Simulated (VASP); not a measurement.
# GW on CsSnBr3: a test of the settings

How far does the GW correction to the gap of CsSnBr3 depend on the settings? The starting structure is a cell with measured lattice constants from the literature and the atomic positions of a computed structure of the Materials Project. Cell and atoms stay as given.

Calculated with VASP 6.6.1; GW on LDA orbitals, with plane waves and PAW data sets made for GW.

## 1. Starting point

It takes space group Pm-3m (No. 221, cubic). The conventional cell has a = 5.796 Å, b = 5.796 Å, c = 5.796 Å, α = 90.00°, β = 90.00°, γ = 90.00°. Cs has 12 Br at 4.10 Å nearest. Nearest to Sn lie 6 Br at 2.90 Å. Br has 2 Sn at 2.90 Å and 4 Cs at 4.10 Å nearest. Farther neighbours and most contacts between anions are not listed.

## 2. G0W0 (response cutoff 100 eV, 2×2×2 mesh)

It reads the orbitals and their derivatives (WAVECAR and WAVEDER) of a run with the empty bands, which follows a ground-state run; neither is shown.

Input file INCAR:

```
SYSTEM = CsSnBr3
PREC = Accurate
ENCUT = 300
ISMEAR = 0
SIGMA = 0.01
LREAL = .FALSE.
GGA = CA
NBANDS = 444
ALGO = EVGW0
NELMGW = 1
ENCUTGW = 100
NOMEGA = 40
PRECFOCK = Fast
NBANDSGW = 32
LWAVE = .FALSE.
LCHARG = .FALSE.
```

Input file POSCAR:

```
CsSnBr3
1.0
    5.7956000000      0.0000000000      0.0000000000
    0.0000000000      5.7956000000      0.0000000000
    0.0000000000      0.0000000000      5.7956000000
Cs Sn Br
1 1 3
Direct
    0.0000000000      0.0000000000      0.0000000000
    0.5000000000      0.5000000000      0.5000000000
    0.0000000000      0.5000000000      0.5000000000
    0.5000000000      0.5000000000      0.0000000000
    0.5000000000      0.0000000000      0.5000000000
```

Input file KPOINTS:

```
Automatic mesh
0
Gamma
2 2 2
0 0 0
```

PAW data sets: Cs_sv_GW, Sn_d_GW and Br_GW (LDA family, release 64).

Started as:

```
> mpirun -np 4 vasp_std
```

Output:

```text
[banner, memory and clock lines left out]
running    4 mpi-ranks, on    1 nodes
 distrk:  each k-point on    4 cores,    1 groups
 distr:  one band on    1 cores,    4 groups

 POSCAR found type information on POSCAR CsSnBr
 POSCAR found :  3 types and       5 ions
|                                                                             |
|           W    W    AA    RRRRR   N    N  II  N    N   GGGG   !!!           |
|           W    W   A  A   R    R  NN   N  II  NN   N  G    G  !!!           |
|           W    W  A    A  R    R  N N  N  II  N N  N  G       !!!           |
|           W WW W  AAAAAA  RRRRR   N  N N  II  N  N N  G  GGG   !            |
|           WW  WW  A    A  R   R   N   NN  II  N   NN  G    G                |
|           W    W  A    A  R    R  N    N  II  N    N   GGGG   !!!           |
|                                                                             |
|     The default for ENCUTGWSOFT is different in this version of VASP.       |
|     please manually set ENCUTGWSOFT =100 in the INCAR file.                 |
|                                                                             |

 LDA part: xc-table for (Slater(with rela. corr.)+CA(PZ))
 , standard interpolation
 found WAVECAR, reading the header
 POSCAR, INCAR and KPOINTS ok, starting setup
 FFT: planning ... GRIDC
 FFT: planning ... GRID_SOFT
 FFT: planning ... GRID
 reading WAVECAR
 the WAVECAR file was read successfully
 initial charge from wavefunction
 available memory per node:     54.78 GB, setting MAXMEM to     56091

 The Fermi energy was updated, please check that it is located mid-gap
 values below the HOMO (VB) or above the LUMO (CB) will cause erroneous energies
 E-fermi :   2.3453

 calculate exact exchange contribution
 the WAVEDER file was read successfully
|                                                                             |
|           W    W    AA    RRRRR   N    N  II  N    N   GGGG   !!!           |
|           W    W   A  A   R    R  NN   N  II  NN   N  G    G  !!!           |
|           W    W  A    A  R    R  N N  N  II  N N  N  G       !!!           |
|           W WW W  AAAAAA  RRRRR   N  N N  II  N  N N  G  GGG   !            |
|           WW  WW  A    A  R   R   N   NN  II  N   NN  G    G                |
|           W    W  A    A  R    R  N    N  II  N    N   GGGG   !!!           |
|                                                                             |
|     Automatic setting of frequency mesh for GW failed. Frequency mesh       |
|     properly not suitable for determining QP energies. Consider             |
|     increasing number of kpoints.                                           |
|                                                                             |

energies w=
    0.000    0.000    0.408    0.000    0.813    0.000    1.213    0.000
    1.607    0.000    1.993    0.000    2.371    0.000    2.739    0.000
    3.100    0.000    3.454    0.000    3.801    0.000    4.144    0.000
    4.483    0.000    4.822    0.000    5.161    0.000    5.503    0.000
    5.852    0.000    6.208    0.000    6.576    0.000    6.959    0.000
    7.361    0.000    7.787    0.000    8.243    0.000    8.737    0.000
    9.276    0.000    9.874    0.000   10.544    0.000   11.305    0.000
   12.186    0.000   13.224    0.000   14.468    0.000   15.996    0.000
   17.926    0.000   20.447    0.000   23.884    0.000   28.845    0.000
   36.617    0.000   50.478    0.000   81.966    0.000  221.420    0.000
 responsefunction array rank=     468
 LDA part: xc-table for (Slater(with rela. corr.)+CA(PZ))
 , standard interpolation

 min. memory requirement per mpi rank    288.9 MB, per node   1155.5 MB

 allocating  10 responsefunctions rank=   468
 shmem allocating  40 responsefunctions rank=   468
 response function shared by NCSHMEM nodes    1
 Doing           10  frequencies on each core in blocks of           40
NQ=   1    0.0000    0.0000    0.0000,
|.........|.........|.........|.........|.........|.........|.........|.........
 performed        262000 updates of chi_q(r,r)
 total number of BLAS operations        445.80 Gflops
NQ=   2    0.5000    0.0000    0.0000,
|.........|.........|.........|.........|.........|.........|.........|.........
 performed        637000 updates of chi_q(r,r)
 total number of BLAS operations       1098.78 Gflops
NQ=   3    0.5000    0.5000    0.0000,
|.........|.........|.........|.........|.........|.........|.........|.........
 performed       1012000 updates of chi_q(r,r)
 total number of BLAS operations       1649.61 Gflops
NQ=   4    0.5000    0.5000    0.5000,
|.........|.........|.........|.........|.........|.........|.........|.........
 performed       1274000 updates of chi_q(r,r)
 total number of BLAS operations       2041.08 Gflops
 resolving degeneracies of screened two electron integrals

 calculate QP shifts <psi_nk| G(iteration)W_0 |psi_nk>: iteration 1
 entering main loop
```

Run time: 2.1 min. Hardware: 4 MPI ranks of AMD EPYC 7R43, shared host; peak memory 1.3 GiB.

The logs omit lines about the potential files and the build; timing stands in the text.

From OUTCAR (step 2):

```text
ion  position               nearest neighbor table
   1  0.000  0.000  0.000-
   2  0.500  0.500  0.500-   3 2.90   4 2.90   5 2.90   4 2.90   5 2.90   3 2.90
   3  0.000  0.500  0.500-   2 2.90   2 2.90
   4  0.500  0.500  0.000-   2 2.90   2 2.90
   5  0.500  0.000  0.500-   2 2.90   2 2.90

  LATTYP: Found a simple cubic cell.
 ALAT       =     5.7956000000

 Subroutine GETGRP returns: Found 48 space group operations
 (whereof 48 operations were pure point group operations)

The static configuration has the point symmetry O_h .

 Found      4 irreducible k-points:

   k-points           NKPTS =      4   k-points in BZ     NKDIM =      8   number of bands    NBANDS=    444

   dimension x,y,z NGX =    36 NGY =   36 NGZ =   36
   dimension x,y,z NGXF=    72 NGYF=   72 NGZF=   72

   ENCUT  =  300.0 eV  22.05 Ry    4.70 a.u.   8.18  8.18  8.18*2*pi/ulx,y,z

   NELECT =      44.0000    total number of electrons

  energy-cutoff  :      300.00
  volume of cell :      194.67
      direct lattice vectors                 reciprocal lattice vectors
     5.795600000  0.000000000  0.000000000     0.172544689  0.000000000  0.000000000
     0.000000000  5.795600000  0.000000000     0.000000000  0.172544689  0.000000000
     0.000000000  0.000000000  5.795600000     0.000000000  0.000000000  0.172544689

 k-points in reciprocal lattice and weights: Automatic mesh
   0.00000000  0.00000000  0.00000000       0.125
   0.50000000  0.00000000  0.00000000       0.375
   0.50000000  0.50000000  0.00000000       0.375
   0.50000000  0.50000000  0.50000000       0.125

 E-fermi :   2.3453

 QP shifts <psi_nk| G(iteration)W_0 |psi_nk>: iteration 1
 for sc-GW calculations column KS-energies equals QP-energies in previous step
 and V_xc(KS)=  KS-energies - (<T + V_ion + V_H > + <T+V_H+V_ion>^1  + <V_x>^1)
 k-point   1 :       0.0000    0.0000    0.0000
  band No.  KS-energies  QP-energies   sigma(KS)   V_xc(KS)     V^pw_x(r,r')   Z            occupation Imag(sigma)
    ...
     19      -0.7817      -1.5212     -13.3931     -12.3702     -16.1670       0.7230       2.0000       0.2257
     20      -0.6334      -1.3047     -13.6126     -12.6925     -16.2999       0.7296       2.0000       0.2243
     21      -0.6334      -1.3047     -13.6126     -12.6925     -16.2999       0.7296       2.0000       0.2243
     22      -0.6334      -1.3047     -13.6126     -12.6925     -16.2999       0.7296       2.0000       0.2243
     23       4.1016       4.5015      -6.3950      -6.8944      -2.6750       0.8008       0.0000      -0.1131
     24       5.2009       5.6163      -6.3371      -6.8566      -2.6634       0.7996       0.0000      -0.1186
     25       5.2009       5.6163      -6.3371      -6.8566      -2.6634       0.7996       0.0000      -0.1186
     26       5.8980       6.3721      -7.1736      -7.7735      -3.2819       0.7903       0.0000      -0.1276
    ...

 k-point   2 :       0.5000    0.0000    0.0000
  band No.  KS-energies  QP-energies   sigma(KS)   V_xc(KS)     V^pw_x(r,r')   Z            occupation Imag(sigma)
    ...
     19      -0.9418      -1.6777     -13.0237     -12.0091     -15.7582       0.7254       2.0000       0.2247
     20      -0.7688      -1.4677     -13.3895     -12.4257     -16.1065       0.7251       2.0000       0.2253
     21      -0.7688      -1.4677     -13.3895     -12.4257     -16.1065       0.7251       2.0000       0.2253
     22       0.2285      -0.2038     -13.7265     -13.1463     -15.6212       0.7451       2.0000       0.2126
     23       3.5010       4.0438     -10.2623     -10.9810      -6.2573       0.7553       0.0000      -0.0989
     24       5.6354       6.1461      -7.1955      -7.8414      -3.4321       0.7907       0.0000      -0.1147
     25       6.2193       6.5847      -6.6567      -7.1192      -2.8104       0.7902       0.0000      -0.1292
     26       6.3320       6.8865      -7.1526      -7.8546      -3.4035       0.7899       0.0000      -0.1181
    ...

 k-point   3 :       0.5000    0.5000    0.0000
  band No.  KS-energies  QP-energies   sigma(KS)   V_xc(KS)     V^pw_x(r,r')   Z            occupation Imag(sigma)
    ...
     19      -1.0708      -1.8237     -13.0038     -11.9620     -15.7801       0.7227       2.0000       0.2282
     20      -1.0687      -1.6592     -13.8921     -13.0803     -16.6160       0.7274       2.0000       0.2482
     21      -0.2550      -0.9503     -13.8093     -12.8606     -16.4656       0.7330       2.0000       0.2161
     22       1.2532       0.9159     -13.6926     -13.2447     -15.1271       0.7532       2.0000       0.1891
     23       3.0203       3.5273      -9.9975     -10.6637      -6.1104       0.7609       0.0000      -0.0906
     24       3.0203       3.5273      -9.9975     -10.6637      -6.1104       0.7609       0.0000      -0.0906
     25       6.0375       6.6086     -10.6291     -11.3902      -6.4152       0.7504       0.0000      -0.1618
     26       6.4026       7.0674      -7.2136      -8.0565      -3.2993       0.7887       0.0000      -0.1263
    ...

 k-point   4 :       0.5000    0.5000    0.5000
  band No.  KS-energies  QP-energies   sigma(KS)   V_xc(KS)     V^pw_x(r,r')   Z            occupation Imag(sigma)
    ...
     19      -0.2404      -0.9365     -13.8420     -12.8932     -16.5025       0.7337       2.0000       0.2162
     20      -0.2404      -0.9365     -13.8420     -12.8932     -16.5025       0.7337       2.0000       0.2162
     21      -0.2404      -0.9365     -13.8420     -12.8932     -16.5025       0.7337       2.0000       0.2162
     22       2.2423       1.9894     -13.8006     -13.4688     -14.8804       0.7622       2.0000       0.1707
     23       2.4483       2.9357      -9.4474     -10.0799      -5.6091       0.7705       0.0000      -0.0890
     24       2.4483       2.9357      -9.4474     -10.0799      -5.6091       0.7705       0.0000      -0.0890
     25       2.4483       2.9357      -9.4474     -10.0799      -5.6091       0.7705       0.0000      -0.0890
     26       5.6297       6.0951      -6.4760      -7.0597      -2.6278       0.7973       0.0000      -0.1214
    ...
```

G0W0 (response cutoff 100 eV, 2×2×2 mesh): the quasiparticle gap on this mesh is 0.946 eV, +0.740 eV from the LDA gap on the same points, with 444 bands.

## 3. G0W0 (response cutoff 160 eV, 2×2×2 mesh)

It reads the orbitals and their derivatives (WAVECAR and WAVEDER) of a run with the empty bands, which follows a ground-state run; neither is shown.

INCAR: that of step 2 with these lines changed.

```diff
@@ -7,6 +7,6 @@
 GGA = CA
-NBANDS = 444
+NBANDS = 896
 ALGO = EVGW0
 NELMGW = 1
-ENCUTGW = 100
+ENCUTGW = 160
 NOMEGA = 40
```

POSCAR is that of step 2.

KPOINTS is that of step 2.

Started as:

```
> mpirun -np 4 vasp_std
```

Output:

```text
[banner, memory and clock lines left out]
running    4 mpi-ranks, on    1 nodes
[...]
|                                                                             |
|           W    W    AA    RRRRR   N    N  II  N    N   GGGG   !!!           |
|           W    W   A  A   R    R  NN   N  II  NN   N  G    G  !!!           |
|           W    W  A    A  R    R  N N  N  II  N N  N  G       !!!           |
|           W WW W  AAAAAA  RRRRR   N  N N  II  N  N N  G  GGG   !            |
|           WW  WW  A    A  R   R   N   NN  II  N   NN  G    G                |
|           W    W  A    A  R    R  N    N  II  N    N   GGGG   !!!           |
|                                                                             |
|     The default for ENCUTGWSOFT is different in this version of VASP.       |
|     please manually set ENCUTGWSOFT =160 in the INCAR file.                 |
|                                                                             |

 LDA part: xc-table for (Slater(with rela. corr.)+CA(PZ))
[...]
min. memory requirement per mpi rank    810.9 MB, per node   3243.6 MB

 allocating  10 responsefunctions rank=   912
 shmem allocating  40 responsefunctions rank=   912
 response function shared by NCSHMEM nodes    1
 Doing           10  frequencies on each core in blocks of           40
NQ=   1    0.0000    0.0000    0.0000,
|.........|.........|.........|.........|.........|.........|.........|.........
 performed        537000 updates of chi_q(r,r)
 total number of BLAS operations       3441.36 Gflops
NQ=   2    0.5000    0.0000    0.0000,
|.........|.........|.........|.........|.........|.........|.........|.........
 performed       1303000 updates of chi_q(r,r)
 total number of BLAS operations       8232.62 Gflops
NQ=   3    0.5000    0.5000    0.0000,
|.........|.........|.........|.........|.........|.........|.........|.........
 performed       2069000 updates of chi_q(r,r)
 total number of BLAS operations      13067.34 Gflops
NQ=   4    0.5000    0.5000    0.5000,
|.........|.........|.........|.........|.........|.........|.........|.........
 performed       2606000 updates of chi_q(r,r)
 total number of BLAS operations      16640.67 Gflops
 resolving degeneracies of screened two electron integrals

 calculate QP shifts <psi_nk| G(iteration)W_0 |psi_nk>: iteration 1
 entering main loop
[key lines of the parts left out:]
E-fermi :   2.3453
```

Elapsed: 7.4 min, on 4 MPI ranks; peak memory 3.5 GiB.

Parts of OUTCAR (step 3):

```text
 QP shifts <psi_nk| G(iteration)W_0 |psi_nk>: iteration 1
 for sc-GW calculations column KS-energies equals QP-energies in previous step
 and V_xc(KS)=  KS-energies - (<T + V_ion + V_H > + <T+V_H+V_ion>^1  + <V_x>^1)
 k-point   1 :       0.0000    0.0000    0.0000
  band No.  KS-energies  QP-energies   sigma(KS)   V_xc(KS)     V^pw_x(r,r')   Z            occupation Imag(sigma)
    ...
     19      -0.7817      -1.7162     -13.6654     -12.3702     -16.1670       0.7216       2.0000       0.1479
     20      -0.6334      -1.5126     -13.9003     -12.6925     -16.2999       0.7280       2.0000       0.1427
     21      -0.6334      -1.5126     -13.9003     -12.6925     -16.2999       0.7280       2.0000       0.1427
     22      -0.6334      -1.5126     -13.9003     -12.6925     -16.2999       0.7280       2.0000       0.1427
     23       4.1016       4.4468      -6.4633      -6.8944      -2.6750       0.8006       0.0000      -0.1526
     24       5.2009       5.5636      -6.4030      -6.8566      -2.6634       0.7995       0.0000      -0.1555
     25       5.2009       5.5636      -6.4030      -6.8566      -2.6634       0.7995       0.0000      -0.1555
     26       5.8980       6.3087      -7.2537      -7.7735      -3.2819       0.7902       0.0000      -0.1676
    ...

[... 1 part as in an earlier step ...]

[... 2 further parts left out ...]
[key lines of the parts left out:]
E-fermi :   2.3453
```

G0W0 (response cutoff 160 eV, 2×2×2 mesh): the quasiparticle gap on this mesh is 1.083 eV, +0.877 eV from the LDA gap on the same points, with 896 bands.

## A fault in the set-up: too few frequencies

The log of the run of step 3 flags a fault:

```text
 -----------------------------------------------------------------------------
|                                                                             |
|           W    W    AA    RRRRR   N    N  II  N    N   GGGG   !!!           |
|           W    W   A  A   R    R  NN   N  II  NN   N  G    G  !!!           |
|           W    W  A    A  R    R  N N  N  II  N N  N  G       !!!           |
|           W WW W  AAAAAA  RRRRR   N  N N  II  N  N N  G  GGG   !            |
|           WW  WW  A    A  R   R   N   NN  II  N   NN  G    G                |
|           W    W  A    A  R    R  N    N  II  N    N   GGGG   !!!           |
|                                                                             |
|     Automatic setting of frequency mesh for GW failed. Frequency mesh       |
|     properly not suitable for determining QP energies. Consider             |
|     increasing number of kpoints.                                           |
|                                                                             |
 -----------------------------------------------------------------------------
```

The input set NOMEGA = 40 and nothing else about the grid, which reaches 221 eV with a spacing of 0.67 eV near 10 eV. Its first step, 0.41 eV, is too large beside a starting gap of 0.21 eV. The warning suggests more k points, but the grid itself can be refined on the same mesh. A coarse grid also brings a wide broadening, because the default CSHIFT goes as OMEGAMAX/NOMEGA, and that shifts the quasiparticle levels.

The rerun takes more frequencies, sets the end of the grid's dense part (OMEGAMAX), and fixes CSHIFT so that grid and broadening can be tested one at a time. After a fresh ground state and empty bands, the GW step runs with these changes:

```diff
-NOMEGA = 40
+NOMEGA = 384
+MAXMEM = 1400
+OMEGAMAX = 30
+CSHIFT = 0.2
```

MAXMEM only caps each rank's memory. Started by `mpirun -np 32 vasp_std`, it gives these band edges in OUTCAR:

```text
 k-point   4 :       0.5000    0.5000    0.5000
  band No.  KS-energies  QP-energies   sigma(KS)   V_xc(KS)     V^pw_x(r,r')   Z            occupation Imag(sigma)
    ...
     22       2.2423       1.8193     -14.0321     -13.4688     -14.8804       0.7509       2.0000       0.0143
     23       2.4483       2.8361      -9.5700     -10.0799      -5.6091       0.7605       0.0000      -0.0541
```

One finer run alone wouldn't show convergence, so it is part of a series:

| run | NOMEGA | OMEGAMAX (eV) | CSHIFT (eV) | spacing near 10 eV (eV) | grid warning | gap (eV) | wall time |
| --- | --- | --- | --- | --- | --- | --- | --- |
| first run | 40 | default | default | 0.67 | yes | 1.083 | 7.4 min |
| the same again | 40 | default | default | 0.67 | yes | 1.083 | 2 min |
| test | 192 | 30 | 0.4 | 0.12 | yes | 1.038 | 4.4 min |
| test | 192 | 30 | 0.2 | 0.12 | yes | 1.026 | 4.6 min |
| rerun | 384 | 30 | 0.2 | 0.07 | no | 1.017 | 7.9 min |

Doubling the grid from 192 to 384 points moves the gap by 9 meV, and the warning is gone. Halving the broadening from 0.4 to 0.2 eV moves it by 12 meV. The rerun is thus converged in the frequency integration to about 0.02 eV. The first run was on 4 MPI ranks of AMD EPYC 7R43 (Zen 3), shared host. The new runs used another build of VASP 6.6.1, on 32 MPI ranks of AMD EPYC (Zen 4) in a virtual machine, shared host.

Each of these GW runs was repeated in this way:

| run | first gap (eV) | rerun (eV) | change (eV) | NOMEGA | last doubling (eV) | wall time, on various hosts |
| --- | --- | --- | --- | --- | --- | --- |
| G0W0 on LDA, 444 bands, ENCUTGW 100 eV (step 2) | 0.946 | 0.894 | -0.053 | 40 → 384 | -0.005 | 2.1 min (4 ranks) → 3 min (12 ranks) |
| G0W0 on LDA, 896 bands, ENCUTGW 160 eV (step 3) | 1.083 | 1.017 | -0.067 | 40 → 384 | -0.009 | 7.4 min (4 ranks) → 7.9 min (32 ranks) |

The coarse grids put every gap too high, by 0.05 to 0.07 eV. The reruns' values replace them. Differences between these gaps change by up to 0.014 eV. Anything else that rests on VASP's first quasiparticle levels still carries the first grid's error. The reruns keep the bands, response cutoff and k mesh of the first, so they say nothing about convergence in those.

[end of part 1 of 2]

[Lines on the potential files, build, host, timing and source positions are cut from VASP's logs without a mark.]

[Logs are printed without paths, hosts, clocks, repeated set-up lines and the standing remarks that a program may print on its own settings, such as how far it seeks lower states.]

[Hosts, paths, dates, database ids (printed as entryN), source tags and the programs' standing remarks are cut or masked in the printed files.]
